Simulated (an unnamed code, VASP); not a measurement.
# WSe2 in two plane-wave programs, part 2 of 2

Aim: how closely do two programs agree when they are given the same cell, functional and k mesh? The cell is taken from a series of runs on this material, whose earlier steps may have relaxed, scaled, displaced or heated it; both programs get it as it stands.

VASP 6.6.1 and the unnamed code.

So far: The starting structure; the unnamed code: G0W0 gap, LDA.

### Step 3. VASP: G0W0 gap, LDA

Level of this step: G0W0 on LDA, no spin polarisation; plane waves and PAW (W_sv_GW, Se_GW) (VASP).

The same cell, functional (in two slightly different forms) and mesh now go to VASP, with its own data sets.

Lines of VASP's logs that name or quote its potential files are left out.

The run reads the wave functions of an earlier VASP run, which isn't shown here.

Contents of INCAR:

```
SYSTEM = WSe2
PREC = Accurate
ENCUT = 340
ISMEAR = 0
SIGMA = 0.01
LREAL = .FALSE.
GGA = CA
NBANDS = 304
LASPH = .TRUE.
ALGO = EVGW0
NELMGW = 1
ENCUTGW = 100
NOMEGA = 64
PRECFOCK = Fast
NBANDSGW = 48
LWAVE = .FALSE.
LCHARG = .FALSE.
```

Contents of POSCAR:

```
WSe2
1.0
    3.2900000000      0.0000000000      0.0000000000
   -1.6450000000      2.8492235785      0.0000000000
    0.0000000000      0.0000000000     12.9700000000
W Se
2 4
Direct
    0.3333333333      0.6666666667      0.2500000000
    0.6666666667      0.3333333333      0.7500000000
    0.3333333333      0.6666666667      0.6210000000
    0.6666666667      0.3333333333      0.1210000000
    0.3333333333      0.6666666667      0.8790000000
    0.6666666667      0.3333333333      0.3790000000
```

Contents of KPOINTS:

```
Automatic mesh
0
Gamma
6 6 2
0 0 0
```

PAW data sets: W_sv_GW and Se_GW (LDA family, release 64).

Started as:

```sh
mpirun -np 16 vasp_std
```

Numbers of over 12 decimals in the logs are rounded to 6 here.

Output:

```text
[banner, memory and clock lines left out]
running   16 mpi-ranks, on    1 nodes
 distrk:  each k-point on   16 cores,    1 groups
 distr:  one band on    1 cores,   16 groups

 POSCAR found type information on POSCAR W Se
 POSCAR found :  2 types and       6 ions
|                                                                             |
|           W    W    AA    RRRRR   N    N  II  N    N   GGGG   !!!           |
|           W    W   A  A   R    R  NN   N  II  NN   N  G    G  !!!           |
|           W    W  A    A  R    R  N N  N  II  N N  N  G       !!!           |
|           W WW W  AAAAAA  RRRRR   N  N N  II  N  N N  G  GGG   !            |
|           WW  WW  A    A  R   R   N   NN  II  N   NN  G    G                |
|           W    W  A    A  R    R  N    N  II  N    N   GGGG   !!!           |
|                                                                             |
|     For optimal performance we recommend to set                             |
|       NCORE = 2 up to number-of-cores-per-socket                            |
|     NCORE specifies how many cores store one orbital (NPAR=cpu/NCORE).      |
|     This setting can greatly improve the performance of VASP for DFT.       |
|     The default, NCORE=1 might be grossly inefficient on modern             |
|     multi-core architectures or massively parallel machines. Do your [...]  |
|     Unfortunately you need to use the default for GW and RPA                |
|     calculations (for HF NCORE is supported but not extensively tested      |
|     yet).                                                                   |
|                                                                             |

|                                                                             |
|           W    W    AA    RRRRR   N    N  II  N    N   GGGG   !!!           |
|           W    W   A  A   R    R  NN   N  II  NN   N  G    G  !!!           |
|           W    W  A    A  R    R  N N  N  II  N N  N  G       !!!           |
|           W WW W  AAAAAA  RRRRR   N  N N  II  N  N N  G  GGG   !            |
|           WW  WW  A    A  R   R   N   NN  II  N   NN  G    G                |
|           W    W  A    A  R    R  N    N  II  N    N   GGGG   !!!           |
|                                                                             |
|     The default for ENCUTGWSOFT is different in this version of VASP.       |
|     please manually set ENCUTGWSOFT =100 in the INCAR file.                 |
|                                                                             |

 LDA part: xc-table for (Slater(with rela. corr.)+CA(PZ))
 , standard interpolation
 found WAVECAR, reading the header
 POSCAR, INCAR and KPOINTS ok, starting setup
 FFT: planning ... GRIDC
 FFT: planning ... GRID_SOFT
 FFT: planning ... GRID
 reading WAVECAR
 the WAVECAR file was read successfully
 initial charge from wavefunction

 The Fermi energy was updated, please check that it is located mid-gap
 values below the HOMO (VB) or above the LUMO (CB) will cause erroneous energies
 E-fermi :   6.9678

 calculate exact exchange contribution
 the WAVEDER file was read successfully
|                                                                             |
|           W    W    AA    RRRRR   N    N  II  N    N   GGGG   !!!           |
|           W    W   A  A   R    R  NN   N  II  NN   N  G    G  !!!           |
|           W    W  A    A  R    R  N N  N  II  N N  N  G       !!!           |
|           W WW W  AAAAAA  RRRRR   N  N N  II  N  N N  G  GGG   !            |
|           WW  WW  A    A  R   R   N   NN  II  N   NN  G    G                |
|           W    W  A    A  R    R  N    N  II  N    N   GGGG   !!!           |
|                                                                             |
|     Automatic setting of frequency mesh for GW failed. Frequency mesh       |
|     properly not suitable for determining QP energies. Consider             |
|     increasing number of kpoints.                                           |
|                                                                             |

energies w=
    0.000    0.000    0.808    0.000    1.614    0.000    2.416    0.000
    3.213    0.000    4.004    0.000    4.787    0.000    5.561    0.000
    6.326    0.000    7.080    0.000    7.825    0.000    8.559    0.000
    9.283    0.000    9.997    0.000   10.703    0.000   11.400    0.000
   12.090    0.000   12.773    0.000   13.452    0.000   14.126    0.000
   14.797    0.000   15.467    0.000   16.136    0.000   16.808    0.000
   17.482    0.000   18.160    0.000   18.845    0.000   19.539    0.000
   20.243    0.000   20.959    0.000   21.690    0.000   22.439    0.000
   23.207    0.000   23.999    0.000   24.818    0.000   25.667    0.000
   26.551    0.000   27.474    0.000   28.442    0.000   29.462    0.000
   30.540    0.000   31.684    0.000   32.905    0.000   34.213    0.000
   35.622    0.000   37.148    0.000   38.810    0.000   40.630    0.000
   42.638    0.000   44.868    0.000   47.363    0.000   50.179    0.000
   53.385    0.000   57.074    0.000   61.368    0.000   66.432    0.000
   72.496    0.000   79.891    0.000   89.106    0.000  100.901    0.000
  116.520    0.000  138.156    0.000  170.061    0.000  221.712    0.000
 responsefunction array rank=     304
 LDA part: xc-table for (Slater(with rela. corr.)+CA(PZ))
 , standard interpolation

 allocating   4 responsefunctions rank=   304
 shmem allocating  64 responsefunctions rank=   304
 response function shared by NCSHMEM nodes    1
 Doing            4  frequencies on each core in blocks of           64
NQ=   1    0.0000    0.0000    0.0000,
|.........|.........|.........|.........|.........|.........|.........|.........
 performed       1449000 updates of chi_q(r,r)
[... 3 lines left out ...]
 performed       4240000 updates of chi_q(r,r)
 total number of BLAS operations       2745.49 Gflops
NQ=   3    0.3333    0.0000    0.0000,
|.........|.........|.........|.........|.........|.........|.........|.........
 performed       7031000 updates of chi_q(r,r)
 total number of BLAS operations       4397.92 Gflops
NQ=   4    0.5000    0.0000    0.0000,
|.........|.........|.........|.........|.........|.........|.........|.........
 performed       9064000 updates of chi_q(r,r)
 total number of BLAS operations       5619.01 Gflops
NQ=   5    0.1667    0.1667    0.0000,
|.........|.........|.........|.........|.........|.........|.........|.........
 performed      11855000 updates of chi_q(r,r)
 total number of BLAS operations       7283.61 Gflops
NQ=   6    0.3333    0.1667    0.0000,
|.........|.........|.........|.........|.........|.........|.........|.........
 performed      14997000 updates of chi_q(r,r)
 total number of BLAS operations       9170.77 Gflops
NQ=   7    0.3333    0.3333    0.0000,
|.........|.........|.........|.........|.........|.........|.........|.........
 performed      16738000 updates of chi_q(r,r)
 total number of BLAS operations      10208.96 Gflops
NQ=   8    0.0000    0.0000    0.5000,
|.........|.........|.........|.........|.........|.........|.........|.........
 performed      18187000 updates of chi_q(r,r)
 total number of BLAS operations      11157.41 Gflops
NQ=   9    0.1667    0.0000    0.5000,
|.........|.........|.........|.........|.........|.........|.........|.........
 performed      20978000 updates of chi_q(r,r)
 total number of BLAS operations      12958.86 Gflops
NQ=  10    0.3333    0.0000    0.5000,
|.........|.........|.........|.........|.........|.........|.........|.........
 performed      23769000 updates of chi_q(r,r)
 total number of BLAS operations      14563.04 Gflops
NQ=  11    0.5000    0.0000    0.5000,
|.........|.........|.........|.........|.........|.........|.........|.........
 performed      25802000 updates of chi_q(r,r)
 total number of BLAS operations      15912.10 Gflops
NQ=  12    0.1667    0.1667    0.5000,
|.........|.........|.........|.........|.........|.........|.........|.........
 performed      28593000 updates of chi_q(r,r)
 total number of BLAS operations      17588.92 Gflops
NQ=  13    0.3333    0.1667    0.5000,
|.........|.........|.........|.........|.........|.........|.........|.........
 performed      31735000 updates of chi_q(r,r)
 total number of BLAS operations      19476.08 Gflops
NQ=  14    0.3333    0.3333    0.5000,
|.........|.........|.........|.........|.........|.........|.........|.........
 performed      33476000 updates of chi_q(r,r)
 total number of BLAS operations      20537.21 Gflops
 resolving degeneracies of screened two electron integrals

 calculate QP shifts <psi_nk| G(iteration)W_0 |psi_nk>: iteration 1
 entering main loop
```

OUTCAR, selected parts (step 3):

```text
ion  position               nearest neighbor table
   1  0.333  0.667  0.250-   4 2.53   6 2.53   4 2.53   6 2.53   4 2.53   6 2.53
   2  0.667  0.333  0.750-   3 2.53   5 2.53   3 2.53   5 2.53   3 2.53   5 2.53
   3  0.333  0.667  0.621-   2 2.53   2 2.53   2 2.53
   4  0.667  0.333  0.121-   1 2.53   1 2.53   1 2.53
   5  0.333  0.667  0.879-   2 2.53   2 2.53   2 2.53
   6  0.667  0.333  0.379-   1 2.53   1 2.53   1 2.53

  LATTYP: Found a hexagonal cell.
 ALAT       =     3.2900000000
 C/A-ratio  =     3.9422492401

 Subroutine GETGRP returns: Found 24 space group operations
 (whereof 12 operations were pure point group operations)

The static configuration has the point symmetry D_3d.
 The point group associated with its full space group is D_6h.

 Found     14 irreducible k-points:

   k-points           NKPTS =     14   k-points in BZ     NKDIM =     72   number of bands    NBANDS=    304

   dimension x,y,z NGX =    20 NGY =   20 NGZ =   80
   dimension x,y,z NGXF=    40 NGYF=   40 NGZF=  160

   ENCUT  =  340.0 eV  24.99 Ry    5.00 a.u.   4.95  4.95 19.50*2*pi/ulx,y,z

   NELECT =      52.0000    total number of electrons

  energy-cutoff  :      340.00
  volume of cell :      121.58
      direct lattice vectors                 reciprocal lattice vectors
     3.290000000  0.000000000  0.000000000     0.303951368  0.175486404  0.000000000
    -1.645000000  2.849223579  0.000000000     0.000000000  0.350972808  0.000000000
     0.000000000  0.000000000 12.970000000     0.000000000  0.000000000  0.077101002

 k-points in reciprocal lattice and weights: Automatic mesh
   0.00000000  0.00000000  0.00000000       0.014
   0.16666667  0.00000000  0.00000000       0.083
   0.33333333  0.00000000  0.00000000       0.083
   0.50000000  0.00000000  0.00000000       0.042
   0.16666667  0.16666667  0.00000000       0.083
   0.33333333  0.16666667  0.00000000       0.167
   0.33333333  0.33333333  0.00000000       0.028
   0.00000000  0.00000000  0.50000000       0.014
   0.16666667  0.00000000  0.50000000       0.083
[...]
0.33333333  0.16666667  0.50000000       0.167
   0.33333333  0.33333333  0.50000000       0.028

 E-fermi :   6.9678

 QP shifts <psi_nk| G(iteration)W_0 |psi_nk>: iteration 1
 for sc-GW calculations column KS-energies equals QP-energies in previous step
 and V_xc(KS)=  KS-energies - (<T + V_ion + V_H > + <T+V_H+V_ion>^1  + <V_x>^1)
 k-point   1 :       0.0000    0.0000    0.0000
  band No.  KS-energies  QP-energies   sigma(KS)   V_xc(KS)     V^pw_x(r,r')   Z            occupation Imag(sigma)
    ...
     23       5.0012       5.0536     -14.9652     -15.0337     -16.2778       0.7658       2.0000       0.1881
     24       5.3728       5.4373     -13.9723     -14.0569     -15.0295       0.7619       2.0000       0.1869
     25       5.4934       5.2760     -13.1282     -12.8482     -14.7662       0.7767       2.0000       0.1974
     26       6.5119       6.6785     -14.8732     -15.0919     -15.4329       0.7616       2.0000       0.1173
     27       9.1332       9.8024     -13.4890     -14.3594      -9.7553       0.7688       0.0000      -0.2548
     28       9.1332       9.8024     -13.4890     -14.3594      -9.7553       0.7688       0.0000      -0.2548
     29       9.1841       9.8453     -13.4045     -14.2636      -9.6481       0.7696       0.0000      -0.2578
     30       9.1841       9.8453     -13.4045     -14.2636      -9.6481       0.7696       0.0000      -0.2578
    ...

 k-point   2 :       0.1667    0.0000    0.0000
  band No.  KS-energies  QP-energies   sigma(KS)   V_xc(KS)     V^pw_x(r,r')   Z            occupation Imag(sigma)
    ...
     23       4.6858       4.5164     -13.3960     -13.1765     -15.1184       0.7715       2.0000       0.2207
     24       5.4037       5.4870     -14.2922     -14.4017     -15.3818       0.7604       2.0000       0.1856
     25       5.5135       5.3141     -13.1348     -12.8779     -14.7651       0.7761       2.0000       0.1949
     26       5.8378       5.9574     -14.5490     -14.7058     -15.4465       0.7626       2.0000       0.1562
     27       8.1121       8.7150     -13.0659     -13.8488      -9.5278       0.7701       0.0000      -0.2246
     28       8.6389       9.3683     -13.6628     -14.6065      -9.8510       0.7729       0.0000      -0.2421
     29       8.7562       9.3588     -13.5397     -14.3272      -9.9657       0.7652       0.0000      -0.2531
     30       8.8176       9.4367     -13.7063     -14.5173      -9.9692       0.7633       0.0000      -0.2712
    ...

 k-point   3 :       0.3333    0.0000    0.0000
  band No.  KS-energies  QP-energies   sigma(KS)   V_xc(KS)     V^pw_x(r,r')   Z            occupation Imag(sigma)
    ...
     23       4.8018       4.8219     -13.8281     -13.8545     -15.1675       0.7627       2.0000       0.2231
     24       4.9143       4.8044     -13.8024     -13.6591     -15.5245       0.7670       2.0000       0.2216
     25       5.0677       5.0445     -14.0643     -14.0341     -15.5254       0.7656       2.0000       0.2092
     26       5.0677       5.0445     -14.0643     -14.0341     -15.5254       0.7656       2.0000       0.2092
     27       8.0032       8.6292     -13.6655     -14.4838      -9.9619       0.7649       0.0000      -0.2366
     28       8.3964       9.0874     -14.6858     -15.5986     -10.8934       0.7570       0.0000      -0.2598
     29       8.5759       9.2725     -14.7589     -15.6798     -10.9096       0.7564       0.0000      -0.2715
     30       8.8064       9.4695     -14.2004     -15.0727     -10.2285       0.7602       0.0000      -0.2888
    ...

 k-point   4 :       0.5000    0.0000    0.0000
  band No.  KS-energies  QP-energies   sigma(KS)   V_xc(KS)     V^pw_x(r,r')   Z            occupation Imag(sigma)
    ...
     23       5.1051       4.9759     -13.1298     -12.9625     -14.4950       0.7727       2.0000       0.1990
     24       5.1778       5.0081     -13.2410     -13.0219     -14.9195       0.7748       2.0000       0.2068
     25       5.2536       5.2119     -13.7049     -13.6506     -14.9790       0.7682       2.0000       0.1927
     26       5.4310       5.2854     -13.4562     -13.2685     -15.0414       0.7756       2.0000       0.1938
     27       8.5887       9.3775     -15.8383     -16.8932     -11.6901       0.7477       0.0000      -0.2983
     28       8.6294       9.4171     -15.8203     -16.8743     -11.6453       0.7474       0.0000      -0.3023
     29       8.7596       9.4558     -14.3241     -15.2429     -10.1947       0.7577       0.0000      -0.3015
     30       9.1194       9.8709     -15.4261     -16.4282     -11.0258       0.7498       0.0000      -0.3480
    ...

[... 4 further parts left out ...]
```

### Step 4. Side by side

Known differences besides the potentials themselves: the two LDA forms differ slightly; fixed occupations in the unnamed code, narrow Gaussian smearing in VASP; the data sets hold 92 valence electrons in the unnamed code (on its PAW soft_1 files) and 52 in VASP; the cutoff is 420 eV in the unnamed code and 340 eV in VASP; VASP's log shows a relativistic correction to its local exchange, the unnamed code's none; the unnamed code integrates over frequency by contour deformation, VASP on a grid of NOMEGA points; the unnamed code's G0W0 levels solve the quasiparticle equation, VASP's are linearised. Total energies have different zeros and are not compared.

The two programs side by side:

```tsv
quantity	unnamed code	VASP	difference
G0W0 gap on the mesh (eV)	1.21	1.31	-0.09
Kohn-Sham gap under it (eV)	0.92	0.91	+0.01
```

VASP's log warns that its frequency grid doesn't suit quasiparticle energies on this mesh.

### Step 5. Summary of results

```yaml
difference_in_g0w0_gap_on_the_mesh_g0w0_gap_lda: -0.094 eV
```

What this shows: The difference in G0W0 gap on the mesh is -0.094 eV (G0W0 gap, LDA). The data sets hold unlike numbers of valence electrons (92 in the unnamed code and 52 in VASP), so part of the differences comes from the potentials. Such differences can come from data sets, numerical settings and the points named under the comparisons, not from the functional's error against experiment.

### Going back to the frequency grid

The log of VASP's run of step 3 flags a fault:

```text
 -----------------------------------------------------------------------------
|                                                                             |
|           W    W    AA    RRRRR   N    N  II  N    N   GGGG   !!!           |
|           W    W   A  A   R    R  NN   N  II  NN   N  G    G  !!!           |
|           W    W  A    A  R    R  N N  N  II  N N  N  G       !!!           |
|           W WW W  AAAAAA  RRRRR   N  N N  II  N  N N  G  GGG   !            |
|           WW  WW  A    A  R   R   N   NN  II  N   NN  G    G                |
|           W    W  A    A  R    R  N    N  II  N    N   GGGG   !!!           |
|                                                                             |
|     Automatic setting of frequency mesh for GW failed. Frequency mesh       |
|     properly not suitable for determining QP energies. Consider             |
|     increasing number of kpoints.                                           |
|                                                                             |
 -----------------------------------------------------------------------------
```

NOMEGA = 64 has to cover frequencies up to 222 eV, and near 10 eV its points are 0.71 eV apart. Its first step, 0.81 eV, is too large beside a starting gap of 0.91 eV. The warning suggests more k points, but the grid itself can be refined on the same mesh. Unless CSHIFT is set, fewer frequencies also mean a wider broadening of the response, and a wide broadening shifts the quasiparticle levels.

The cure is more frequencies, with the end of the grid's dense part (OMEGAMAX) set by hand. CSHIFT is fixed as well, or the broadening would change with every grid. After a fresh ground state and empty bands, the GW step runs with these changes:

```diff
-NOMEGA = 64
+NOMEGA = 384
+MAXMEM = 1400
+OMEGAMAX = 30
+CSHIFT = 0.2
```

MAXMEM only caps each rank's memory. Started by `mpirun -np 16 vasp_std`, it gives these band edges in OUTCAR:

```text
 k-point   1 :       0.0000    0.0000    0.0000
  band No.  KS-energies  QP-energies   sigma(KS)   V_xc(KS)     V^pw_x(r,r')   Z            occupation Imag(sigma)
    ...
     26       6.5119       6.6991     -14.8435     -15.0919     -15.4329       0.7534       2.0000       0.0142
    ...
 k-point   5 :       0.1667    0.1667    0.0000
  band No.  KS-energies  QP-energies   sigma(KS)   V_xc(KS)     V^pw_x(r,r')   Z            occupation Imag(sigma)
    ...
     27       7.4238       7.9065     -13.0218     -13.6541      -9.6231       0.7634       0.0000      -0.0364
```

All runs of the test:

| run | NOMEGA | OMEGAMAX (eV) | CSHIFT (eV) | spacing near 10 eV (eV) | grid warning | gap (eV) |
| --- | --- | --- | --- | --- | --- | --- |
| first run | 64 | default | default | 0.71 | yes | 1.305 |
| the same again | 64 | default | default | 0.71 | yes | 1.305 |
| test | 192 | 30 | 0.4 | 0.30 | no | 1.219 |
| test | 192 | 30 | 0.2 | 0.30 | no | 1.207 |
| rerun | 384 | 30 | 0.2 | 0.15 | no | 1.207 |

Doubling the grid from 192 to 384 points moves the gap by 1 meV, and the warning is gone. Halving the broadening from 0.4 to 0.2 eV moves it by 12 meV. That leaves about 0.02 eV of doubt from the frequency integration. Differences are taken before rounding. The first run was on 16 MPI ranks of Intel Xeon Platinum 8259CL at 2.50GHz (Skylake/Cascade Lake), shared host. The new runs used another build of VASP 6.6.1, on 16 MPI ranks of AMD EPYC (Zen 3) in a virtual machine, shared host.

The quasiparticle gap on this mesh is 1.21 eV, not 1.31 eV: the first grid put it 0.10 eV (8 %) too high. The GW correction to the starting gap is +0.30 eV in place of +0.39 eV. The smallest direct gap goes from 2.02 to 1.92 eV. Any other number that rests on VASP's first quasiparticle levels is still that of the coarse grid. Convergence in the bands, the response cutoff and the k mesh is a separate matter, which this test doesn't settle.

Beside the unnamed code, whose run is unchanged:

| quantity (eV) | unnamed code | VASP, first | VASP, rerun | difference, first | difference, rerun |
| --- | --- | --- | --- | --- | --- |
| G0W0 gap | 1.21 | 1.31 | 1.21 | -0.09 | 0.00 |

The two programs' G0W0 gaps were 0.09 eV apart, and now agree to 0.01 eV. Most of the first difference came from VASP's frequency grid.

[Lines on the potential files, build, host, timing and source positions are cut from VASP's logs without a mark.]

[Logs are printed without paths, hosts, clocks, repeated set-up lines and the standing remarks that a program may print on its own settings, such as how far it seeks lower states.]

[Hosts, paths, dates, database ids (printed as entryN), source tags and the programs' standing remarks are cut or masked in the printed files.]
